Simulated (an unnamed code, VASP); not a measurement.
# PtSe2: VASP beside the unnamed code, part 3 of 3

Aim: how closely do two programs agree when they are given the same cell, functional and k mesh? The cell is taken from a series of runs on this material, whose earlier steps may have relaxed, scaled, displaced or heated it; both programs get it as it stands.

VASP 6.6.1 and the unnamed code.

So far: The structure; the unnamed code: zone-centre phonons, PBE, pair 1; VASP: zone-centre phonons, PBE, pair 1; Comparison.

## (5) VASP: zone-centre phonons, PBE, pair 2

Level of this step: PBE; plane waves and PAW (Pt, Se) (VASP).

Second derivatives magnify differences that forces hide, and they need a tight electronic threshold.

Input file INCAR:

```
SYSTEM = PtSe2
PREC = Accurate
ENCUT = 500
EDIFF = 1E-08
NELM = 120
ISMEAR = 0
SIGMA = 0.01
LREAL = .FALSE.
ALGO = Normal
GGA = PE
NBANDS = 17
LASPH = .TRUE.
LORBIT = 11
LWAVE = .FALSE.
LCHARG = .FALSE.
ISIF = 2
LDIPOL = .TRUE.
IDIPOL = 3
DIPOL = 0.5 0.5 0.334
LVHAR = .TRUE.
IBRION = 8
GGA_COMPAT = .FALSE.
EFERMI = MIDGAP
NELMDL = -8
KPAR = 2
```

Input file POSCAR:

```
PtSe2
1.0
    3.8980816964      0.0000000000      0.0000000000
   -1.9490408482      3.2459978606      0.0000000000
    0.0000000000      0.0000000000     29.9272000000
Pt Se
1 2
Direct
    0.0000000000      0.0000000000      0.3341441899
    0.3369447204      0.6738894408      0.3765168829
    0.6630552796      0.3261105592      0.2917714969
```

Input file KPOINTS:

```
Automatic mesh
0
Gamma
9 9 1
0 0 0
```

Potentials, in the order of the species: Pt and Se (PBE family, release 64).

On the command line:

```bash
mpirun -np 2 vasp_std
```

Numbers of over 12 decimals in the logs are rounded to 6 here.

The log of the run:

```text
[... set-up lines as in an earlier step ...]
 entering main loop
       N       E                     dE             d eps       ncg     rms          rms(c)
DAV:   1     0.169851805733E+03    0.16985E+03   -0.65462E+03   850   0.868E+02
DAV:   2     0.507144646487E+01   -0.16478E+03   -0.15749E+03  1463   0.155E+02
DAV:   3    -0.147982217747E+02   -0.19870E+02   -0.19585E+02  1088   0.677E+01
DAV:   4    -0.151018050829E+02   -0.30358E+00   -0.30282E+00  1122   0.101E+01
[...]
DAV:  28    -0.142531098842E+02   -0.57818E-07    0.56843E-10   874   0.598E-05    0.734E-05
DAV:  29    -0.142531099367E+02   -0.52516E-07    0.17685E-12   780   0.953E-05    0.574E-05
DAV:  30    -0.142531099446E+02   -0.79426E-08    0.80356E-10   901   0.331E-05
   1 F= -.14253110E+02 E0= -.14253110E+02  d E =0.000000E+00
 Linear response reoptimize wavefunctions to high precision
DAV:   1    -0.142531099503E+02   -0.56709E-08    0.83684E-10   755   0.210E-05
DAV:   2    -0.142531099503E+02    0.30013E-10    0.86952E-10   984   0.620E-06
 Linear response DOF=           6
 Linear response progress:
[...]
RMM:   9    -0.754968473142E-01    0.12598E-07   -0.16735E-08  1550   0.203E-04    0.495E-05
RMM:  10    -0.754967322968E-01    0.11502E-06    0.65771E-09  1549   0.801E-05    0.249E-05
RMM:  11    -0.754967295414E-01    0.27554E-08    0.96338E-09  1549   0.603E-05    0.609E-06
 first order change of Fermi-energy   0.24625E+00
 force on displaced ion       2 direction 2 :   0.000  -7.676  -0.181
 Linear response progress:
  Degree of freedom:   6/  6
       N       E                     dE             d eps       ncg     rms          rms(c)
RMM:   1    -0.117005115229E+00   -0.11701E+00    0.24260E-02  2256   0.151E+00
RMM:   2    -0.108676816131E+00    0.83283E-02   -0.43141E-03  1483   0.381E-01    0.228E-01
RMM:   3    -0.106782978684E+00    0.18938E-02   -0.12733E-02  1547   0.404E-01    0.204E-01
RMM:   4    -0.104950425415E+00    0.18326E-02   -0.14390E-03  1481   0.159E-01    0.788E-02
[...]
RMM:  22    -0.105280247861E+00   -0.56188E-07   -0.13599E-08  1540   0.143E-05    0.502E-07
RMM:  23    -0.105280293230E+00   -0.45370E-07   -0.48936E-09  1515   0.137E-05    0.248E-07
RMM:  24    -0.105280299713E+00   -0.64831E-08   -0.35531E-09  1470   0.133E-05    0.137E-07
 first order change of Fermi-energy  -0.53826E+00
 force on displaced ion       2 direction 3 :  -0.000  -0.189  -9.365
 Linear response finished
```

Parts of OUTCAR (step 5):

```text
  Total       -2.2179819     -0.5703084     -0.0187594      0.0000000     -0.0006626      0.0000000
  in kB       -9.3843311     -2.4129877     -0.0793714      0.0000000     -0.0028036      0.0000000
  external PRESSURE =      -3.9588967 kB  Pullay stress =       0.0000000 kB

 POSITION                                       TOTAL-FORCE (eV/Angst)
 -----------------------------------------------------------------------------------
      0.00000      0.00000     10.00000         0.000000      0.000000      0.000000
      0.00000      2.18744     11.26810         0.000000     -0.000189     -0.001953
      1.94904      1.05855      8.73190        -0.000000      0.000189      0.001953
 -----------------------------------------------------------------------------------
    total drift:                                0.000000     -0.000002     -0.000026

[... 1 part as in an earlier step ...]

[... 1 further part left out ...]
```

## (6) the unnamed code: zone-centre phonons, PBE, pair 2

The same cell, functional and mesh now go to the unnamed code, which takes its cutoff from its data sets.

The cell is taken from a series of runs on this material, whose earlier steps may have relaxed, scaled, displaced or heated it; both programs get it as it stands.

Input file input.yaml:

```yaml
crystal:
  lattice:
    - [3.8980816964, 0.0, 0.0]
    - [-1.9490408482, 3.2459978606, 0.0]
    - [0.0, 0.0, 29.9272]
  atoms:
    - { symbol: Pt, position: [0.0, 0.0, 0.3341441899] }
    - { symbol: Se, position: [0.3369447204, 0.6738894408, 0.3765168829] }
    - { symbol: Se, position: [0.6630552796, 0.3261105592, 0.2917714969] }
  periodic: [true, true, false]
kpoints:
  mp_grid: { grid: [9, 9, 1] }
hamiltonian:
  xc: pbe
  pseudopotentials: { kind: paw, paw: { folder: soft_1 } }
scf:
  occupations: { method: fixed }
output:
  eigenvalues: true
phonons:
  method: dfpt
```

On the command line:

```bash
dft run input.yaml --threads 4 --pin off --max-ram 16384MiB --backend cpu --events-out ev --progress --plain --runs-dir out
```

The log of the run:

```text
[...]
Crystal: 3 atoms, lattice volume = 378.674 Å³
Basis set: ecut = 420 eV, 7433 PW (Γ), exchange–correlation on 54×54×432 points (8 copies of the dense FFT grid, shifted against one another)
Bands: 30, of which v1, the nominal top of the filled ones, is band 25 counted from 1 (24 counted from 0)
Symmetry: 4 space group operations
[...]
k-point 24: bands = [... 21 lower, -8.0454, -7.1411, -7.0139, -6.0220, -4.0914, -3.8282, 0.3856 (0.3856°), 0.8739, ... 1 higher]
  ° read free of the cell's end (the report's vacuum.weakly_bound_levels)
[...]
ASR residual: 2.493e-4 → 0.000e0 eV/Å²; symmetrization residual: 2.608e-5 eV/Å²
[...]
ASR residual per site (eV/Å²): 2.49e-4 4.60e-5 5.16e-5
  Γ frequencies (cm⁻¹): 0.00 0.00 0.00 163.05 170.50 191.78 197.44 206.04 219.58
[...]
[key lines of the parts left out:]
SCF converged after 11 iterations
Free energy (F): -23464.028383 eV
Fermi energy:    -5.657315 eV
```

The job ended after 77 s (4 threads of Arm Neoverse V2, shared host; peak memory 1.4 GiB).

## (7) Side by side

What differs besides the data sets and the points named for the pairs above, as far as they apply: the data sets hold 50 valence electrons in the unnamed code (on its PAW soft_1 files) and 22 in VASP. Total energies have different zeros and are not compared.

Compared:

```
             quantity  unnamed  VASP  difference
optical mode 1 (cm⁻¹)   163.1  163.0     +0.01 %
optical mode 2 (cm⁻¹)   170.5  170.5     -0.01 %
optical mode 3 (cm⁻¹)   191.8  192.4     -0.30 %
optical mode 4 (cm⁻¹)   197.4  197.9     -0.22 %
optical mode 5 (cm⁻¹)   206.0  206.4     -0.20 %
optical mode 6 (cm⁻¹)   219.6  220.7     -0.52 %
```

Modes are paired by rising frequency, not by their patterns, so a pair may set unlike modes beside each other; they are those without the splitting of longitudinal modes. Where the cell holds vacuum, a pressure given here is an average over it and none of the material.

## (8) Outcome

| Item | Value |
| --- | --- |
| r.m.s. difference of the optical zone-centre modes, each program's sorted by frequency (zone-centre phonons, PBE, pair 1) | 0.58 cm⁻¹ |
| difference in optical mode 6 (zone-centre phonons, PBE, pair 1) | -0.6 % |
| r.m.s. difference of the optical zone-centre modes, each program's sorted by frequency (zone-centre phonons, PBE, pair 2) | 0.58 cm⁻¹ |
| difference in optical mode 6 (zone-centre phonons, PBE, pair 2) | -0.5 % |

What this shows: The r.m.s. difference of the optical zone-centre modes, each program's sorted by frequency is 0.58 cm⁻¹ (zone-centre phonons, PBE, pair 1). The data sets hold unlike numbers of valence electrons (50 in the unnamed code and 22 in VASP), so part of the differences may come from the potentials. Among the rows given in per cent, the largest difference of the zone-centre phonons, PBE, pair 1 pair is in optical mode 6, -0.6 %. Among the rows given in per cent, the largest difference of the zone-centre phonons, PBE, pair 2 pair is in optical mode 6, -0.5 %. Such differences can come from data sets, numerical settings and the points named under the comparisons, not from the functional's error against experiment.

## A check: the dipole correction in a response run

Step 3, named below, is in an earlier part.

The input of VASP's phonon run in step 3 combines linear response (IBRION = 8) with the dipole correction (LDIPOL). VASP doesn't warn of that, but in this version the combination can spoil the modes that move atoms along the normal.

The rerun leaves the dipole correction out. Changes to INCAR:

```diff
-LDIPOL = .TRUE.
-IDIPOL = 3
-DIPOL = 0.5 0.5 0.334
-LVHAR = .TRUE.
-KPAR = 2
+KPAR = 4
```

KPAR shares the k points among the ranks. Before and after:

| run | LDIPOL |
| --- | --- |
| first run | on |
| rerun | off |
| finite displacements | on |

The modes in cm⁻¹, with imaginary ones negative and each column sorted, so that a row need not be the same vibration throughout:

| no. | first run | rerun | finite displacements |
| --- | --- | --- | --- |
| 1 | -3.8 | 0.0 | 0.0 |
| 2 | 0.0 | 0.0 | 0.0 |
| 3 | 0.0 | 0.0 | 0.0 |
| 4 | 165.3 | 165.3 | 165.4 |
| 5 | 170.2 | 170.2 | 170.2 |
| 6 | 193.5 | 193.2 | 193.3 |
| 7 | 202.3 | 202.3 | 202.3 |
| 8 | 209.0 | 209.0 | 209.1 |
| 9 | 221.3 | 220.6 | 220.5 |

Finite displacements (IBRION = 6) are an independent check, and do work with the dipole correction. Row by row, the rerun and that check differ by at most 0.1 cm⁻¹. The first run was on 2 MPI ranks of AMD EPYC 9R45 (Zen 5), shared host. The new runs used another build of VASP 6.6.1, on 4 MPI ranks of AMD EPYC (Zen 4) in a virtual machine, shared host.

Other runs of this study shared this setting, and were rerun too (modes are numbered from the lowest):

| run | quantity | first | rerun |
| --- | --- | --- | --- |
| PBE phonon run, first cell vector 3.898 Å (step 5) | mode 1 (cm⁻¹) | -3.7 | -0.1 |
|  | mode 9 (cm⁻¹) | 220.7 | 220.0 |

Row by row, the first run and the rerun differ by at most 3.8 cm⁻¹. The other numbers above are still those of the first settings.

[Lines on the potential files, build, host, timing and source positions are cut from VASP's logs without a mark.]

[Logs are printed without paths, hosts, clocks, repeated set-up lines and the standing remarks that a program may print on its own settings, such as how far it seeks lower states.]

[Hosts, paths, dates, database ids (printed as entryN), source tags and the programs' standing remarks are cut or masked in the printed files.]

[VASP runs that did not converge can be left out without a line of their own.]
